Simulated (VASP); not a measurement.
# CsSnBr3 (Pm-3m) in VASP: dielectric tensor with r2SCAN

Aim: the dielectric tensor of CsSnBr3 with r2SCAN.

Everything below comes from runs of VASP 6.6.1. Logs are shortened: lines on timing, memory, paths and dates and some standing lists are left out, and cuts for length are marked.

### Step 1. The cell of the first run

The structure is cubic, space group Pm-3m (No. 221). The conventional cell has a = 5.841 Å, b = 5.841 Å, c = 5.841 Å, α = 90.00°, β = 90.00°, γ = 90.00°. Within 5.4 Å of Cs (site symmetry m-3m) lie 12 Br at 4.13 Å and 8 Sn at 5.06 Å. Within 3.8 Å of Sn (site symmetry m-3m) lie 6 Br at 2.92 Å. Within 3.8 Å of Br (site symmetry 4/mmm) lie 2 Sn at 2.92 Å.

### Step 2. Dielectric tensor, r2SCAN

INCAR

```
SYSTEM = CsSnBr3
ALGO = Normal ; EDIFF = 1E-8
ENCUT = 440 ; GGA_COMPAT = .FALSE.
ISIF = 2 ; ISMEAR = 0
LASPH = .TRUE. ; LCALCEPS = .TRUE.
LCHARG = .FALSE. ; LMIXTAU = .TRUE.
LREAL = .FALSE. ; LWAVE = .FALSE.
METAGGA = R2SCAN ; NELM = 120
PREC = Accurate ; SIGMA = 0.01
```

KPOINTS

```
k-points
0
G
  4 4 4
  0 0 0
```

POSCAR

```
CsSnBr3
1.0
    5.8411484913      0.0000000000      0.0000000000
    0.0000000000      5.8411484913      0.0000000000
    0.0000000000      0.0000000000      5.8411484913
Cs Sn Br
1 1 3
Direct
    0.0000000000      0.0000000000      0.0000000000
    0.5000000000      0.5000000000      0.5000000000
    0.5000000000      0.5000000000      0.0000000000
    0.5000000000      0.0000000000      0.5000000000
    0.0000000000      0.5000000000      0.5000000000
```

Potentials or basis: VASP PAW PBE potentials, release 64 (Cs_sv, Sn_d, Br).

Run with:

```console
$ cat potpaw_PBE.64/Cs_sv/POTCAR potpaw_PBE.64/Sn_d/POTCAR potpaw_PBE.64/Br/POTCAR > POTCAR
$ mpirun -np 1 vasp_std > vasp.out
```

OUTCAR:

```text
SYSTEM = CsSnBr3
   EDIFF = 1E-8
   ENCUT = 440
   ISIF = 2
   ISMEAR = 0
   LASPH = .TRUE.
   LREAL = .FALSE.
   METAGGA = R2SCAN
   NELM = 120
   PREC = Accurate

 ion  position               nearest neighbor table
   1  0.000  0.000  0.000-
   2  0.500  0.500  0.500-   3 2.92   4 2.92   5 2.92   3 2.92   4 2.92   5 2.92
   3  0.500  0.500  0.000-   2 2.92   2 2.92
   4  0.500  0.000  0.500-   2 2.92   2 2.92
   5  0.000  0.500  0.500-   2 2.92   2 2.92

  LATTYP: Found a simple cubic cell.
 ALAT       =     5.8411484913

  Lattice vectors:

 A1 = (   5.8411484913,   0.0000000000,   0.0000000000)
 A2 = (   0.0000000000,   5.8411484913,   0.0000000000)
 A3 = (   0.0000000000,   0.0000000000,   5.8411484913)

Analysis of symmetry for initial positions (statically):
=====================================================================
 Subroutine PRICEL returns:
 Original cell was already a primitive cell.

 Routine SETGRP: Setting up the symmetry group for a
 simple cubic supercell.

 Subroutine GETGRP returns: Found 48 space group operations
 (whereof 48 operations were pure point group operations)
 out of a pool of 48 trial point group operations.

The static configuration has the point symmetry O_h .

Analysis of symmetry for dynamics (positions and initial velocities):
=====================================================================
 Subroutine PRICEL returns:
 Original cell was already a primitive cell.

 Routine SETGRP: Setting up the symmetry group for a
 simple cubic supercell.

 Subroutine GETGRP returns: Found 48 space group operations
 (whereof 48 operations were pure point group operations)
 out of a pool of 48 trial point group operations.

The dynamic configuration has the point symmetry O_h .

 Subroutine INISYM returns: Found 48 space group operations
 (whereof 48 operations are pure point group operations),
 and found     1 'primitive' translations

----------------------------------------------------------------------------------------

                                     Primitive cell

  volume of cell :     199.2942

  direct lattice vectors                    reciprocal lattice vectors
     5.841148491  0.000000000  0.000000000     0.171199209  0.000000000  0.000000000
     0.000000000  5.841148491  0.000000000     0.000000000  0.171199209  0.000000000
     0.000000000  0.000000000  5.841148491     0.000000000  0.000000000  0.171199209

  length of vectors
     5.841148491  5.841148491  5.841148491     0.171199209  0.171199209  0.171199209

  position of ions in fractional coordinates (direct lattice)
     0.000000000  0.000000000  0.000000000
     0.500000000  0.500000000  0.500000000
     0.500000000  0.500000000  0.000000000
     0.500000000  0.000000000  0.500000000
     0.000000000  0.500000000  0.500000000

  ion indices of the primitive-cell ions
   primitive index   ion index
                 1           1
                 2           2
                 3           3
                 4           4
                 5           5

----------------------------------------------------------------------------------------

 KPOINTS: k-points

Automatic generation of k-mesh.
 Grid dimensions read from file:
 generate k-points for:    4    4    4

 Generating k-lattice:

  Cartesian coordinates                     Fractional coordinates (reciprocal lattice)
     0.042799802  0.000000000  0.000000000     0.250000000  0.000000000  0.000000000
     0.000000000  0.042799802  0.000000000     0.000000000  0.250000000  0.000000000
[... 33 lines left out ...]
 SYSTEM =  CsSnBr3
   PREC   = accura    normal or accurate (medium, high low for compatibility)
   ISTART =      0    job   : 0-new  1-cont  2-samecut
   ICHARG =      2    charge: 1-file 2-atom 10-const
   ISPIN  =      1    spin polarized calculation?
   LNONCOLLINEAR =      F non collinear calculations
   LSORBIT =      F    spin-orbit coupling
   LASPH  =      T    aspherical Exc in radial PAW
   ENCUT  =  440.0 eV  32.34 Ry    5.69 a.u.   9.99  9.99  9.99*2*pi/ulx,y,z
   NELM   =    120;   NELMIN=  2; NELMDL= -5     # of ELM steps
   EDIFF  = 0.1E-07   stopping-criterion for ELM
   LREAL  =      F    real-space projection
   EDIFFG = 0.1E-06   stopping-criterion for IOM
   NSW    =      0    number of steps for IOM
   IBRION =     -1    ionic relax: 0-MD 1-quasi-New 2-CG
   NFREE  =      0    steps in history (QN), initial steepest desc. (CG)
   ISIF   =      2    stress and relaxation
   ISYM   =      2    0-nonsym 1-usesym 2-fastsym
   POTIM  = 0.5000    time-step for ionic-motion
   TEBEG  =    0.0;   TEEND  =   0.0 temperature during run
   PSTRESS=    0.0 pullay stress
   NELECT =      44.0000    total number of electrons
   NUPDOWN=      -1.0000    fix difference up-down
   EMIN   =  10.00;   EMAX   =-10.00  energy-range for DOS
   EFERMI =   0.00;   METHOD = LEGACY
   ISMEAR =     0;   SIGMA  =   0.01  broadening in eV -4-tet -1-fermi 0-gaus
   EFERMI_NEDOS =   21; number of points for ismear=-14 and -15
   IALGO  =     38    algorithm
   IMIX   =      4    mixing-type and parameters
     AMIX     =   0.40;   BMIX     =  1.00
     AMIX_MAG =   1.60;   BMIX_MAG =  1.00
  volume/ion in A,a.u.               =      39.86       268.98
  Fermi-wavevector in a.u.,A,eV,Ry     =   0.989451  1.869791 13.320275  0.979013
  Thomas-Fermi vector in A             =   2.121050
   LORBIT       =      0    0 simple, 1 ext, 2 COOP (PROOUT), +10 PAW based schemes
   METAGGA = R2SCAN    functional components
   LHFCALC =     F    Hartree Fock is set to
   AEXX    =    0.0000 exact exchange contribution
   IVDW    =     0    specifies the selected vdW correction
   LEPSILON=     F    determine dielectric tensor
   LRPA    =     F    only Hartree local field effects (RPA)
   LRPA       =     F
 non-spin polarized calculation
 Gauss-broadening in eV      SIGMA  =   0.01
  energy-cutoff  :      440.00
  volume of cell :      199.29
 maximum number of plane-waves:      4224
 NGX is ok and might be reduce to    40

 Total electronic dipole moment: p[elc]=(    -0.00000     0.00000     0.00000 ) |e| Angst

 Total electronic dipole moment: p[elc]=(     0.00000     0.00000     0.00000 ) |e| Angst

 number of electron      44.0000004 magnetization

 Free energy of the ion-electron system (eV)
  ---------------------------------------------------
  ext. energy  EPLUGINS =         0.00000000
  ---------------------------------------------------
  free energy    TOTEN  =       -96.27447733 eV

  energy without entropy =      -96.27447733  energy(sigma->0) =      -96.27447733

 E-fermi :   2.1359     XC(G=0):  -8.0668

 val. band max:        2.0610157050   @ k =   0.5000   0.5000   0.5000
 cond. band min:   10000.0000000000   @ k =   0.0000   0.0000   0.0000
 fundamental gap:   9997.9389842950
 Fermi energy:         2.1358871703

 k-point     1 :       0.0000    0.0000    0.0000
  band No.  band energies     occupation
      1     -20.9764      2.00000
      2     -20.9415      2.00000
      3     -20.9414      2.00000
      4     -20.9066      2.00000
      5     -20.9065      2.00000
      6     -20.9065      2.00000
[... 511 lines left out ...]
     25   10000.0000      0.00000
     26   10000.0000      0.00000

------------------------ aborting loop because EDIFF is reached ----------------------------------------

            Ionic dipole moment: p[ion]=(   -81.77608   -81.77608   -81.77608 ) |e| Angst

 Total electronic dipole moment: p[elc]=(    -0.00000    -0.00000     0.05069 ) |e| Angst

 MACROSCOPIC STATIC DIELECTRIC TENSOR (including local field effects)
 ------------------------------------------------------
           5.602730    -0.000000     0.000000
          -0.000000     5.602730    -0.000000
          -0.000000    -0.000000     5.602730
 ------------------------------------------------------

 PIEZOELECTRIC TENSOR (including local field effects) (e Angst)
          XX          YY          ZZ          XY          YZ          ZX
  --------------------------------------------------------------------------------
  x     0.00000     0.00000     0.00000     0.00000     0.00000     0.00000
  y     0.00000     0.00000     0.00000     0.00000     0.00000     0.00000
  z     0.00000     0.00000     0.00000     0.00000     0.00000     0.00000

 PIEZOELECTRIC TENSOR (including local field effects) (C/m^2)
          XX          YY          ZZ          XY          YZ          ZX
  --------------------------------------------------------------------------------
  x     0.00000     0.00000     0.00000     0.00000     0.00000     0.00000
  y     0.00000     0.00000     0.00000     0.00000     0.00000     0.00000
  z     0.00000     0.00000     0.00000     0.00000     0.00000     0.00000

 BORN EFFECTIVE CHARGES (including local field effects) (in |e|, cummulative output)
 ---------------------------------------------------------------------------------
 ion    1
    1     1.29259    -0.00000     0.00000
    2     0.00000     1.29259    -0.00000
    3     0.00000     0.00000     1.29259
 ion    2
    1     5.06890    -0.00000     0.00000
    2     0.00000     5.06890     0.00000
    3    -0.00000    -0.00000     5.06890
 ion    3
    1    -0.45245    -0.00000    -0.00000
    2    -0.00000    -0.45245    -0.00000
    3     0.00000     0.00000    -5.45660
 ion    4
    1    -0.45245    -0.00000    -0.00000
    2     0.00000    -5.45660    -0.00000
    3     0.00000    -0.00000    -0.45245
 ion    5
    1    -5.45660    -0.00000     0.00000
    2    -0.00000    -0.45245     0.00000
    3    -0.00000     0.00000    -0.45245

  FORCE on cell =-STRESS in cart. coord.  units (eV):
  Direction    XX          YY          ZZ          XY          YZ          ZX
  --------------------------------------------------------------------------------------
  -------------------------------------------------------------------------------------
  Total        0.0021331      0.0021331      0.0021331      0.0000000     -0.0000000      0.0000000
  in kB        0.0171484      0.0171484      0.0171484      0.0000000     -0.0000000      0.0000000
  external PRESSURE =       0.0171484 kB  Pullay stress =       0.0000000 kB

 VOLUME and BASIS-vectors are now :
 -----------------------------------------------------------------------------
  energy-cutoff  :      440.00
  volume of cell :      199.29
      direct lattice vectors                 reciprocal lattice vectors
     5.841148491  0.000000000  0.000000000     0.171199209  0.000000000  0.000000000
     0.000000000  5.841148491  0.000000000     0.000000000  0.171199209  0.000000000
     0.000000000  0.000000000  5.841148491     0.000000000  0.000000000  0.171199209

 POSITION                                       TOTAL-FORCE (eV/Angst)
 -----------------------------------------------------------------------------------
      0.00000      0.00000      0.00000         0.000000      0.000000      0.000000
      2.92057      2.92057      2.92057         0.000000      0.000000      0.000000
      2.92057      2.92057      0.00000         0.000000      0.000000      0.000000
      2.92057      0.00000      2.92057         0.000000      0.000000      0.000000
      0.00000      2.92057      2.92057         0.000000      0.000000      0.000000
 -----------------------------------------------------------------------------------
    total drift:                                0.000000      0.000000     -0.000000

  FREE ENERGIE OF THE ION-ELECTRON SYSTEM (eV)
  ---------------------------------------------------
  free  energy   TOTEN  =       -96.2744773271 eV

  energy  without entropy=      -96.2744773271  energy(sigma->0) =      -96.27447733
```

Run time: 53 min. Hardware: 1 thread of Intel Xeon 6975P-C (Granite Rapids), shared host; peak memory 0.5 GiB.

Results:

| Item | Value |
| --- | --- |
| Band gap on the k mesh | 0.69 eV |
| Electronic dielectric tensor (diagonal) | 5.60 |
| Born charges (mean of the diagonal) | Cs +1.29; Sn +5.07; Br -2.12 e |

Electronic dielectric tensor:
```
5.60 0.00 0.00
0.00 5.60 0.00
0.00 0.00 5.60
```

Born effective charge tensors (e):
atom 1, Cs
```
1.29 0.00 0.00
0.00 1.29 0.00
0.00 0.00 1.29
```
atom 2, Sn
```
5.07 0.00 0.00
0.00 5.07 0.00
0.00 0.00 5.07
```
atom 3, Br
```
-0.45  0.00  0.00
 0.00 -0.45  0.00
 0.00  0.00 -5.46
```
atom 4, Br
```
-0.45  0.00  0.00
 0.00 -5.46  0.00
 0.00  0.00 -0.45
```
atom 5, Br
```
-5.46  0.00  0.00
 0.00 -0.45  0.00
 0.00  0.00 -0.45
```

Dipole moments of the cell (e·Å, modulo the quantum; the electronic one includes what the last applied field induces): ionic -81.776, -81.776, -81.776; electronic 0.000, 0.000, 0.051

Caveat: the gap is small at this level, so the dielectric constant is sensitive to it; semilocal functionals underestimate gaps, and a narrow one can read as zero; the PAW data sets were made with another functional, which shifts forces and pressure a little; spin-orbit coupling is left out, which moves the levels of the heavy elements.

Where the log of VASP gives a gap of about 10000 eV, its empty bands hold a placeholder energy. The results here don't use that gap.

Refining the calculation:

There is a warning in the output of the VASP run above:

```
One or more components of EFIELD_PEAD are too large for comfort. In
all probability, you are too near to the onset of Zener tunneling.
Possible SOLUTIONS:
) Choose a smaller electric field.
) Use a less dense grid of k-points.
```

The finite field is too strong for this gap and k mesh. Near the onset of Zener tunnelling the polarised state is no longer stable, and the response needn't be linear. A weaker field also needs a tight EDIFF, as the signal shrinks with it.

The run was repeated with this line in the INCAR, and nothing else changed:

```
EFIELD_PEAD = 0.002 0.002 0.002
```

The warning no longer appears.

|  | first run | second run |
| --- | --- | --- |
| electronic dielectric constant, mean of the diagonal | 5.60 | 5.50 |
| largest Born charge in size, mean of the diagonal (e) | 5.07 | 5.08 |

With the change the dielectric constant falls by 0.10 (1.8 %). The weaker field's signal is nearer the noise of the electronic convergence, so the difference is a guide to the uncertainty rather than a correction.

Both runs used VASP 6.6.1, the later one in a build with local bug fixes that don't change this comparison. The second took 61 min on one core of an Intel Xeon Platinum 8259CL, on a shared host.
